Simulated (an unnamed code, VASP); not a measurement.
# InTe in two plane-wave programs, part 3 of 3

Wanted: the spread between two codes on one cell, functional and k mesh. The cell is taken from a series of runs on this material, whose earlier steps may have relaxed, scaled, displaced or heated it; both programs get it as it stands.

VASP 6.6.1 and the unnamed code.

So far: The starting structure; the unnamed code: zone-centre phonons, PBE; VASP: zone-centre phonons, PBE.

### 3. VASP: zone-centre phonons, PBE (continued)

Level of this step: PBE; plane waves and PAW (In_d, Te) (VASP).

Numbers of over 12 decimals in the logs are rounded to 6 here.

OUTCAR, selected parts (step 3):

```text
ion  position               nearest neighbor table
   1  0.333  0.667  0.360-   2 2.84   3 2.93   3 2.93   3 2.93
   2  0.333  0.667  0.278-   1 2.84   4 2.93   4 2.93   4 2.93
   3  0.667  0.333  0.397-   1 2.93   1 2.93   1 2.93
   4  0.667  0.333  0.240-   2 2.93   2 2.93   2 2.93

  LATTYP: Found a hexagonal cell.
 ALAT       =     4.5585689157
 C/A-ratio  =     7.5681663781

 Subroutine GETGRP returns: Found 12 space group operations
 (whereof  6 operations were pure point group operations)

The static configuration has the point symmetry C_3v.
 The point group associated with its full space group is D_3h.

 Found     12 irreducible k-points:

   k-points           NKPTS =     12   k-points in BZ     NKDIM =     12   number of bands    NBANDS=     25

   dimension x,y,z NGX =    36 NGY =   36 NGZ =  252
   dimension x,y,z NGXF=    72 NGYF=   72 NGZF=  504

   ENCUT  =  500.0 eV  36.75 Ry    6.06 a.u.   8.31  8.31 62.90*2*pi/ulx,y,z

   NELECT =      38.0000    total number of electrons

 k-points in reciprocal lattice and weights: Automatic mesh
   0.00000000  0.00000000  0.00000000       0.012
   0.11111111  0.00000000  0.00000000       0.074
   0.22222222  0.00000000  0.00000000       0.074
   0.33333333  0.00000000  0.00000000       0.074
   0.44444444  0.00000000  0.00000000       0.074
   0.11111111  0.11111111  0.00000000       0.074
   0.22222222  0.11111111  0.00000000       0.148
   0.33333333  0.11111111  0.00000000       0.148
   0.44444444  0.11111111  0.00000000       0.074
   0.22222222  0.22222222  0.00000000       0.074
   0.33333333  0.22222222  0.00000000       0.148
   0.33333333  0.33333333  0.00000000       0.025

 dipolmoment           0.000000      0.000000      0.000001 electrons x Angstroem

 average (electrostatic) potential at core
       1-104.0615       2-104.0615       3 -96.8838       4 -96.8838

  Total       -1.9216038     -1.9216038      0.0092764     -0.0000000      0.0000000      0.0000000
  in kB       -4.9586969     -4.9586969      0.0239376     -0.0000000      0.0000000      0.0000000
  external PRESSURE =      -3.2978187 kB  Pullay stress =       0.0000000 kB

  energy-cutoff  :      500.00
  volume of cell :      620.88
      direct lattice vectors                 reciprocal lattice vectors
     4.558568916  0.000000000  0.000000000     0.219367091  0.126651649  0.000000000
    -2.279284458  3.947836486  0.000000000     0.000000000  0.253303298  0.000000000
     0.000000000  0.000000000 34.500008000     0.000000000  0.000000000  0.028985501

 POSITION                                       TOTAL-FORCE (eV/Angst)
 -----------------------------------------------------------------------------------
     -0.00000      2.63189     12.41815         0.000000      0.000000     -0.008276
     -0.00000      2.63189      9.58185        -0.000000      0.000000      0.008276
      2.27928      1.31595     13.70600        -0.000000      0.000000      0.009905
      2.27928      1.31595      8.29400         0.000000     -0.000000     -0.009905
 -----------------------------------------------------------------------------------
    total drift:                                0.000000     -0.000000      0.000067

 Eigenvectors and eigenvalues of the dynamical matrix
 ----------------------------------------------------

   1 f  =    5.463596 THz    34.328787 2PiTHz  182.245948 cm-1    22.595608 meV
             X         Y         Z           dx          dy          dz
     -0.000000  2.631891 12.418145    -0.000000    0.000000    0.663819
     -0.000000  2.631891  9.581855    -0.000000    0.000000   -0.663819
      2.279284  1.315945 13.706005     0.000000   -0.000000   -0.243607
      2.279284  1.315945  8.293995     0.000000   -0.000000    0.243607

   2 f  =    3.923895 THz    24.654561 2PiTHz  130.887058 cm-1    16.227920 meV
             X         Y         Z           dx          dy          dz
     -0.000000  2.631891 12.418145    -0.000000   -0.000000    0.152215
     -0.000000  2.631891  9.581855    -0.000000   -0.000000    0.152215
      2.279284  1.315945 13.706005     0.000000    0.000000   -0.690529
      2.279284  1.315945  8.293995     0.000000    0.000000   -0.690529

   3 f  =    3.794506 THz    23.841585 2PiTHz  126.571102 cm-1    15.692809 meV
             X         Y         Z           dx          dy          dz
     -0.000000  2.631891 12.418145    -0.355166   -0.367571   -0.000000
     -0.000000  2.631891  9.581855    -0.355166   -0.367571    0.000000
      2.279284  1.315945 13.706005     0.339525    0.351385    0.000000
      2.279284  1.315945  8.293995     0.339525    0.351385    0.000000

   4 f  =    3.794506 THz    23.841585 2PiTHz  126.571102 cm-1    15.692809 meV
             X         Y         Z           dx          dy          dz
     -0.000000  2.631891 12.418145     0.367571   -0.355166    0.000000
     -0.000000  2.631891  9.581855     0.367571   -0.355166    0.000000
      2.279284  1.315945 13.706005    -0.351385    0.339525   -0.000000
      2.279284  1.315945  8.293995    -0.351385    0.339525   -0.000000

   5 f  =    3.648869 THz    22.926521 2PiTHz  121.713172 cm-1    15.090503 meV
             X         Y         Z           dx          dy          dz
     -0.000000  2.631891 12.418145     0.345319    0.357379   -0.000000
     -0.000000  2.631891  9.581855    -0.345319   -0.357379    0.000000
      2.279284  1.315945 13.706005    -0.349537   -0.361745    0.000000
      2.279284  1.315945  8.293995     0.349537    0.361745    0.000000

   6 f  =    3.648869 THz    22.926521 2PiTHz  121.713172 cm-1    15.090503 meV
             X         Y         Z           dx          dy          dz
     -0.000000  2.631891 12.418145     0.357379   -0.345319   -0.000000
     -0.000000  2.631891  9.581855    -0.357379    0.345319    0.000000
      2.279284  1.315945 13.706005    -0.361745    0.349537    0.000000
      2.279284  1.315945  8.293995     0.361745   -0.349537    0.000000

   7 f  =    2.248830 THz    14.129816 2PiTHz   75.012896 cm-1     9.300410 meV
             X         Y         Z           dx          dy          dz
     -0.000000  2.631891 12.418145    -0.000000   -0.000000    0.243607
     -0.000000  2.631891  9.581855    -0.000000   -0.000000   -0.243607
      2.279284  1.315945 13.706005     0.000000    0.000000    0.663819
      2.279284  1.315945  8.293995     0.000000   -0.000000   -0.663819

   8 f  =    0.865172 THz     5.436034 2PiTHz   28.859022 cm-1     3.578061 meV
             X         Y         Z           dx          dy          dz
     -0.000000  2.631891 12.418145    -0.349534   -0.361747    0.000000
     -0.000000  2.631891  9.581855     0.349534    0.361747   -0.000000
      2.279284  1.315945 13.706005    -0.345316   -0.357382    0.000000
      2.279284  1.315945  8.293995     0.345316    0.357382   -0.000000

   9 f  =    0.865172 THz     5.436034 2PiTHz   28.859022 cm-1     3.578061 meV
             X         Y         Z           dx          dy          dz
     -0.000000  2.631891 12.418145    -0.361747    0.349534    0.000000
     -0.000000  2.631891  9.581855     0.361747   -0.349534    0.000000
      2.279284  1.315945 13.706005    -0.357382    0.345316   -0.000000
      2.279284  1.315945  8.293995     0.357382   -0.345316    0.000000

  10 f/i=    0.014651 THz     0.092054 2PiTHz    0.488698 cm-1     0.060591 meV
             X         Y         Z           dx          dy          dz
     -0.000000  2.631891 12.418145     0.241425   -0.424809    0.000000
     -0.000000  2.631891  9.581855     0.241425   -0.424809    0.000000
      2.279284  1.315945 13.706005     0.252547   -0.444378   -0.000000
      2.279284  1.315945  8.293995     0.252547   -0.444378    0.000000

  11 f/i=    0.014651 THz     0.092054 2PiTHz    0.488698 cm-1     0.060591 meV
             X         Y         Z           dx          dy          dz
     -0.000000  2.631891 12.418145    -0.424809   -0.241425    0.000000
     -0.000000  2.631891  9.581855    -0.424809   -0.241425    0.000000
      2.279284  1.315945 13.706005    -0.444378   -0.252547   -0.000000
      2.279284  1.315945  8.293995    -0.444378   -0.252547    0.000000

  12 f/i=    2.654673 THz    16.679804 2PiTHz   88.550367 cm-1    10.978841 meV
             X         Y         Z           dx          dy          dz
     -0.000000  2.631891 12.418145     0.000000    0.000000    0.690529
     -0.000000  2.631891  9.581855     0.000000    0.000000    0.690529
      2.279284  1.315945 13.706005     0.000000    0.000000    0.152215
      2.279284  1.315945  8.293995     0.000000    0.000000    0.152215

 ELASTIC MODULI CONTR FROM IONIC RELAXATION (kBar)
 Direction    XX          YY          ZZ          XY          YZ          ZX
 --------------------------------------------------------------------------------
 XX        -142.1352   -122.0027   -203.1754     -0.0000     -0.0000     -0.0000
 YY        -122.0027   -142.1352   -203.1754     -0.0000     -0.0000     -0.0000
 ZZ        -203.1754   -203.1754   -377.8957     -0.0000     -0.0000     -0.0000
 XY          -0.0000     -0.0000     -0.0000    -10.0662      0.0000      0.0000
 YZ          -0.0000     -0.0000     -0.0000     -0.0000    -33.6408     -0.0000
 ZX          -0.0000     -0.0000     -0.0000      0.0000     -0.0000    -67.0010
 --------------------------------------------------------------------------------

 vacuum level on the upper side and lower side of the slab         2.223         2.223
```

The gap is read on the k-mesh alone, so it is an upper bound where the band edges lie off the mesh. Energies printed during the response cycles are not total energies of the cell.

### 4. Comparison

Known differences besides the potentials themselves: fixed occupations in the unnamed code, narrow Gaussian smearing in VASP; the unnamed code cuts the interaction across the vacuum, VASP repeats the sheet with a dipole correction (LDIPOL); the data sets hold 58 valence electrons in the unnamed code (on its PAW soft_1 files) and 38 in VASP; the cutoff is 420 eV in the unnamed code and 500 eV in VASP. Total energies have different zeros and are not compared.

Compared:

```csv
quantity,unnamed code,VASP,difference
frequency 1 of the sorted lists (cm⁻¹),0.0,-88.6,+88.6
```

That frequency is where the two lists differ most. Here are all the zone-centre modes by rising frequency (cm⁻¹; imaginary ones negative). Three are rigid translations and should lie at zero:

```
program                                                                          modes
 unnamed     0.0, 0.0, 0.0, 30.8, 30.8, 74.8, 122.0, 122.0, 126.9, 126.9, 138.1, 182.2
   VASP  -88.6, -0.5, -0.5, 28.9, 28.9, 75.0, 121.7, 121.7, 126.6, 126.6, 130.9, 182.2
```

Not compared: the zone-centre modes one by one (VASP has an acoustic mode far from zero). Where the cell holds vacuum, a pressure given here is an average over it and none of the material.

### 5. Results

* difference in frequency 1 of the sorted lists (zone-centre phonons, PBE): 89 cm⁻¹

In words: The difference in frequency 1 of the sorted lists is 89 cm⁻¹ (zone-centre phonons, PBE). The data sets hold unlike numbers of valence electrons (58 in the unnamed code and 38 in VASP), so part of the differences may come from the potentials. What causes the difference of the zone-centre phonons, PBE pair stays open here. How closely two codes agree says nothing of how well the functional describes the real material.

### Correction: the dipole correction in a response run

The input of VASP's phonon run of InTe at PBE combines linear response (IBRION = 8) with the dipole correction (LDIPOL). VASP doesn't warn of that, but in this version the combination can spoil the modes that move atoms along the normal. The modes show it: a free slab can be moved in any direction at no cost, so three of them must be zero, yet only two lie within 10 cm⁻¹ of zero.

The rerun leaves the dipole correction out. Changes to INCAR:

```diff
-LDIPOL = .TRUE.
-IDIPOL = 3
-DIPOL = 0.5 0.5 0.319
-LVHAR = .TRUE.
```

VASP rounds the bands to 28 for these ranks. The runs of the test:

| run | LDIPOL |
| --- | --- |
| first run | on |
| rerun | off |
| finite displacements | on |

The modes in cm⁻¹, with imaginary ones negative and each column sorted, so that a row need not be the same vibration throughout:

| no. | first run | rerun | finite displacements | unnamed code, unchanged |
| --- | --- | --- | --- | --- |
| 1 | -88.6 | -0.5 | -0.3 | 0.0 |
| 2 | -0.5 | -0.5 | -0.3 | 0.0 |
| 3 | -0.5 | -0.2 | -0.1 | 0.0 |
| 4 | 28.9 | 28.9 | 29.8 | 30.8 |
| 5 | 28.9 | 28.9 | 29.8 | 30.8 |
| 6 | 75.0 | 74.9 | 74.8 | 74.8 |
| 7 | 121.7 | 121.7 | 121.9 | 122.0 |
| 8 | 121.7 | 121.7 | 121.9 | 122.0 |
| 9 | 126.6 | 126.6 | 126.8 | 126.9 |
| 10 | 126.6 | 126.6 | 126.8 | 126.9 |
| 11 | 130.9 | 138.0 | 138.1 | 138.1 |
| 12 | 182.2 | 182.4 | 182.3 | 182.2 |

Finite displacements (IBRION = 6) are an independent check, and do work with the dipole correction. Row by row, the rerun and that check differ by at most 1.0 cm⁻¹. The first run was on 2 MPI ranks of Intel Xeon Platinum 8559C (Emerald Rapids), shared host. The new runs used another build of VASP 6.6.1, on 8 MPI ranks of AMD EPYC (Zen 3) in a virtual machine, shared host.

Row by row, the first run and the rerun differ most at no. 1 (-88.6 against -0.5 cm⁻¹) and no. 11 (130.9 against 138.0 cm⁻¹). Row by row, the rerun and the unnamed code differ by at most 2.0 cm⁻¹. These values supersede the first ones. Other numbers and conclusions above still rest on the first settings, and may be off too.

[Lines on the potential files, build, host, timing and source positions are cut from VASP's logs without a mark.]

[Logs are printed without paths, hosts, clocks, repeated set-up lines and the standing remarks that a program may print on its own settings, such as how far it seeks lower states.]

[Hosts, paths, dates, database ids (printed as entryN), source tags and the programs' standing remarks are cut or masked in the printed files.]

[VASP runs that did not converge can be left out without a line of their own.]
